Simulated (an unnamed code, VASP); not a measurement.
# Cross-check of InAs between VASP and the unnamed code, part 3 of 3

One calculation is typed for both programs; each brings its own data sets. How far apart do they land? The cell is taken from a series of runs on this material, whose earlier steps may have relaxed, scaled, displaced or heated it; both programs get it as it stands.

VASP 6.6.1 and the unnamed code.

So far: The structure; VASP: zone-centre phonons, PBE, pair 1; the unnamed code: zone-centre phonons, PBE, pair 1; Comparison; the unnamed code: zone-centre phonons, PBE, pair 2; VASP: zone-centre phonons, PBE, pair 2.

## (8) the unnamed code: zone-centre phonons, PBE, pair 3

Level of this step: the unnamed code beside VASP: Kohn-Sham DFT, plane waves, PBE (unnamed code).

Second derivatives magnify differences that forces hide, and they need a tight electronic threshold.

The cell is taken from a series of runs on this material, whose earlier steps may have relaxed, scaled, displaced or heated it; both programs get it as it stands.

The input, input.yaml:

```yaml
crystal:
  lattice:
    - [4.3608525698, 0.0, 0.0]
    - [-2.1804262849, 3.7010769254, 0.0]
    - [0.0, 0.0, 25.0]
  atoms:
    - { symbol: In, position: [0.3320047504, 0.6640095009, 0.4136778374] }
    - { symbol: As, position: [0.6679952496, 0.3359904991, 0.3863221626] }
  periodic: [true, true, false]
kpoints:
  mp_grid: { grid: [9, 9, 1] }
hamiltonian:
  xc: pbe
  pseudopotentials: { kind: paw, paw: { folder: soft_1 } }
scf:
  occupations: { method: fixed }
output:
  eigenvalues: true
phonons:
  method: dfpt
```

Command:

```console
$ dft run input.yaml --threads 8 --pin off --max-ram 16384MiB --backend cpu --events-out ev --progress --plain --runs-dir out
```

Numbers of over 12 decimals in the logs are rounded to 6 here.

What it wrote:

```text
[...]
Crystal: 2 atoms, lattice volume = 403.496 Å³
Basis set: ecut = 420 eV, 7881 PW (Γ), exchange–correlation on 60×60×360 points (8 copies of the dense FFT grid, shifted against one another)
Bands: 18, of which v1, the nominal top of the filled ones, is band 14 counted from 1 (13 counted from 0)
Symmetry: 2 space group operations
k-points: 25 of 81 (time reversal used)
[...]
k-point 2: bands = [... 10 lower, -15.0322, -8.1083, -6.1665, -5.6522, -2.7577, -1.6653 (-1.6652°), -0.1354, 0.3117]
  k-point 24: bands = [... 10 lower, -14.4948, -9.4709, -6.8163, -5.6050, -2.7571, -0.3137 (-0.3137°), -0.0201, 0.9329]
  ° read free of the cell's end (the report's vacuum.weakly_bound_levels)
[...]
ASR residual: 6.494e-5 → 0.000e0 eV/Å²; symmetrization residual: 2.107e-5 eV/Å²
  ASR residual per site (eV/Å²): 6.49e-5 5.37e-5
  Γ frequencies (cm⁻¹): 0.00 0.00 0.00 123.63 228.81 229.05
[...]
[key lines of the parts left out:]
SCF converged after 11 iterations
Free energy (F): -10453.732580 eV
Fermi energy:    -4.879175 eV
```

Wall time 12 s (8 threads of Intel Xeon Platinum 8581C at 2.30GHz (Emerald Rapids), shared host); peak memory 1.4 GiB.

## (9) VASP: zone-centre phonons, PBE, pair 3

The same cell, functional and mesh now go to VASP, with its own data sets.

The input, INCAR:

```
SYSTEM = InAs
PREC = Accurate
ENCUT = 500
EDIFF = 1E-08
NELM = 120
ISMEAR = 0
SIGMA = 0.01
LREAL = .FALSE.
ALGO = Normal
GGA = PE
NBANDS = 15
LORBIT = 11
LWAVE = .FALSE.
LCHARG = .FALSE.
ISIF = 2
LDIPOL = .TRUE.
IDIPOL = 3
DIPOL = 0.5 0.5 0.4
LVHAR = .TRUE.
IBRION = 8
LASPH = .TRUE.
GGA_COMPAT = .FALSE.
EFERMI = MIDGAP
NELMDL = -8
KPAR = 2
```

The input, POSCAR:

```
InAs
1.0
    4.3608525698      0.0000000000      0.0000000000
   -2.1804262849      3.7010769254      0.0000000000
    0.0000000000      0.0000000000     25.0000000000
In As
1 1
Direct
    0.3320047504      0.6640095009      0.4136778374
    0.6679952496      0.3359904991      0.3863221626
```

The input, KPOINTS:

```
Automatic mesh
0
Gamma
9 9 1
0 0 0
```

PAW data sets: In_d and As (PBE family, release 64).

Command:

```console
$ mpirun -np 2 vasp_std
```

What it wrote:

```text
[... set-up lines as in an earlier step ...]
 entering main loop
       N       E                     dE             d eps       ncg     rms          rms(c)
DAV:   1     0.107128415186E+03    0.10713E+03   -0.62413E+03   838   0.784E+02
DAV:   2     0.334634969907E+01   -0.10378E+03   -0.10011E+03   911   0.208E+02
DAV:   3    -0.703717691465E+01   -0.10384E+02   -0.10332E+02   970   0.747E+01
DAV:   4    -0.736160949569E+01   -0.32443E+00   -0.32415E+00   962   0.174E+01
[...]
DAV:  27    -0.690883381120E+01   -0.82764E-07   -0.43276E-10   676   0.126E-04    0.354E-05
DAV:  28    -0.690883384143E+01   -0.30228E-07    0.35580E-11   683   0.140E-04    0.362E-05
DAV:  29    -0.690883384912E+01   -0.76911E-08    0.80362E-10   739   0.976E-05
   1 F= -.69088338E+01 E0= -.69088338E+01  d E =0.000000E+00
 Linear response reoptimize wavefunctions to high precision
DAV:   1    -0.690883385663E+01   -0.75106E-08    0.89415E-10   683   0.371E-05
DAV:   2    -0.690883385663E+01    0.36380E-11    0.94911E-10   795   0.161E-05
 Linear response DOF=           6
 Linear response progress:
[...]
RMM:  11    -0.448117076068E-01   -0.29764E-07   -0.74201E-08  1618   0.232E-04    0.101E-04
RMM:  12    -0.448117039966E-01    0.36102E-08    0.12228E-07  1642   0.921E-05    0.107E-04
RMM:  13    -0.448117129787E-01   -0.89821E-08    0.11425E-08  1664   0.386E-05    0.124E-04
 first order change of Fermi-energy   0.10992E+01
 force on displaced ion       2 direction 2 :  -0.000  -8.762   0.056
 Linear response progress:
  Degree of freedom:   6/  6
       N       E                     dE             d eps       ncg     rms          rms(c)
RMM:   1    -0.563063892363E-01   -0.56306E-01    0.29536E-02  1564   0.117E+00
RMM:   2    -0.554274466550E-01    0.87894E-03   -0.14856E-03  1357   0.258E-01    0.843E-02
RMM:   3    -0.548179956544E-01    0.60945E-03   -0.12406E-03  1369   0.181E-01    0.299E-02
RMM:   4    -0.548282318584E-01   -0.10236E-04   -0.13741E-04  1476   0.757E-02    0.199E-02
[...]
RMM:  22    -0.550746141748E-01   -0.80788E-07   -0.16426E-08  1517   0.180E-05    0.141E-06
RMM:  23    -0.550746507484E-01   -0.36574E-07    0.65876E-09  1390   0.161E-05    0.151E-06
RMM:  24    -0.550746503077E-01    0.44063E-09   -0.17553E-08  1237   0.147E-05    0.162E-06
 first order change of Fermi-energy  -0.18150E+01
 force on displaced ion       2 direction 3 :  -0.000   0.062  -2.920
 Linear response finished
```

Hardware: 2 MPI ranks of Intel Xeon Platinum 8488C (Sapphire Rapids), shared host.

Parts of OUTCAR (step 9):

```text
  Total        0.3393293      0.7929193     -0.0057118      0.0000000     -0.0002979      0.0000000
  in kB        1.3473871      3.1484737     -0.0226802      0.0000000     -0.0011830      0.0000000
  external PRESSURE =       1.4910602 kB  Pullay stress =       0.0000000 kB

 POSITION                                       TOTAL-FORCE (eV/Angst)
 -----------------------------------------------------------------------------------
     -0.00000      2.45755     10.34195        -0.000000     -0.000715      0.003581
      2.18043      1.24353      9.65805         0.000000      0.000715     -0.003581
 -----------------------------------------------------------------------------------
    total drift:                                0.000000     -0.000314     -0.000107

[... 1 part as in an earlier step ...]

[... 1 further part left out ...]
```

## (10) Side by side

What differs besides the data sets and the points named for the pairs above, as far as they apply: the data sets hold 28 valence electrons in the unnamed code (on its PAW soft_1 files) and 18 in VASP. Total energies have different zeros and are not compared.

Both answers:

| quantity | unnamed code | VASP | difference |
| --- | --- | --- | --- |
| frequency 1 of the sorted lists (cm⁻¹) | 0.0 | -16.5 | +16.5 |

That frequency is where the two lists differ most. Here are all the zone-centre modes by rising frequency (cm⁻¹; imaginary ones negative). Three are rigid translations and should lie at zero:

| program | modes |
| --- | --- |
| unnamed code | 0.0, 0.0, 0.0, 123.6, 228.8, 229.1 |
| VASP | -16.5, -0.1, -0.1, 120.7, 228.9, 229.3 |

Not compared: the zone-centre modes one by one (VASP has an acoustic mode far from zero). Where the cell holds vacuum, a pressure given here is an average over it and none of the material.

## (11) Summary of results

```yaml
difference_in_frequency_1_of_the_sorted_lists_zone_centre_phonons_pbe_pair_1: 16 cm⁻¹
difference_in_frequency_1_of_the_sorted_lists_zone_centre_phonons_pbe_pair_2: 16 cm⁻¹
difference_in_frequency_1_of_the_sorted_lists_zone_centre_phonons_pbe_pair_3: 17 cm⁻¹
```

In words: The difference in frequency 1 of the sorted lists is 16 cm⁻¹ (zone-centre phonons, PBE, pair 1). The data sets hold unlike numbers of valence electrons (28 in the unnamed code and 18 in VASP), so part of the differences may come from the potentials. What causes the difference of the zone-centre phonons, PBE, pair 1 pair stays open here. What causes the difference of the zone-centre phonons, PBE, pair 2 pair stays open here. What causes the difference of the zone-centre phonons, PBE, pair 3 pair stays open here. 1 further pair of this series is not shown here. Such differences can come from data sets, numerical settings and the points named under the comparisons, not from the functional's error against experiment.

## Going back: the dipole correction in a response run

Steps 2 and 6, named below, aren't in this part.

The input of VASP's phonon run in step 2 combines linear response (IBRION = 8) with the dipole correction (LDIPOL). VASP doesn't warn of that, but in this version the combination can spoil the modes that move atoms along the normal. The modes show it: a free slab can be moved in any direction at no cost, so three of them must be zero, yet only two lie within 10 cm⁻¹ of zero.

The rerun leaves the dipole correction out. Changes to INCAR:

```diff
-LDIPOL = .TRUE.
-IDIPOL = 3
-DIPOL = 0.5 0.5 0.4
-LVHAR = .TRUE.
-KPAR = 2
+KPAR = 4
```

KPAR shares the k points among the ranks. Before and after:

| run | LDIPOL |
| --- | --- |
| first run | on |
| rerun | off |
| finite displacements | on |

The modes in cm⁻¹, with imaginary ones negative and each column sorted, so that a row need not be the same vibration throughout:

| no. | first run | rerun | finite displacements | unnamed code, unchanged |
| --- | --- | --- | --- | --- |
| 1 | -16.4 | 0.0 | 0.0 | 0.0 |
| 2 | -0.1 | 0.0 | 0.0 | 0.0 |
| 3 | -0.1 | 0.0 | 0.0 | 0.0 |
| 4 | 120.5 | 123.2 | 123.3 | 123.6 |
| 5 | 229.2 | 229.2 | 229.3 | 229.1 |
| 6 | 229.2 | 229.2 | 229.3 | 229.1 |

Finite displacements (IBRION = 6) are an independent check, and do work with the dipole correction. Row by row, the rerun and that check differ by at most 0.2 cm⁻¹. The first run was on 2 MPI ranks of Intel Xeon Platinum 8488C (Sapphire Rapids), shared host. The new runs used another build of VASP 6.6.1, on 4 MPI ranks of AMD EPYC (Zen 4) in a virtual machine, shared host.

Other runs of this study shared this setting, and were rerun too (modes are numbered from the lowest):

| run | quantity | first | rerun |
| --- | --- | --- | --- |
| PBE phonon run, first cell vector 4.274 Å (step 6) | mode 1 (cm⁻¹) | -16.4 | -0.1 |
|  | mode 4 (cm⁻¹) | 120.6 | 123.3 |
| PBE phonon run, first cell vector 4.361 Å (step 9) | mode 1 (cm⁻¹) | -16.5 | -0.3 |
|  | mode 4 (cm⁻¹) | 120.7 | 123.4 |

Row by row, the first run and the rerun differ most at no. 1 (-16.4 against 0.0 cm⁻¹). Row by row, the rerun and the unnamed code differ by at most 0.4 cm⁻¹. These values supersede the first ones. Other numbers and conclusions above still rest on the first settings, and may be off too.

[Lines on the potential files, build, host, timing and source positions are cut from VASP's logs without a mark.]

[Logs are printed without paths, hosts, clocks, repeated set-up lines and the standing remarks that a program may print on its own settings, such as how far it seeks lower states.]

[Hosts, paths, dates, database ids (printed as entryN), source tags and the programs' standing remarks are cut or masked in the printed files.]

[VASP runs that did not converge can be left out without a line of their own.]
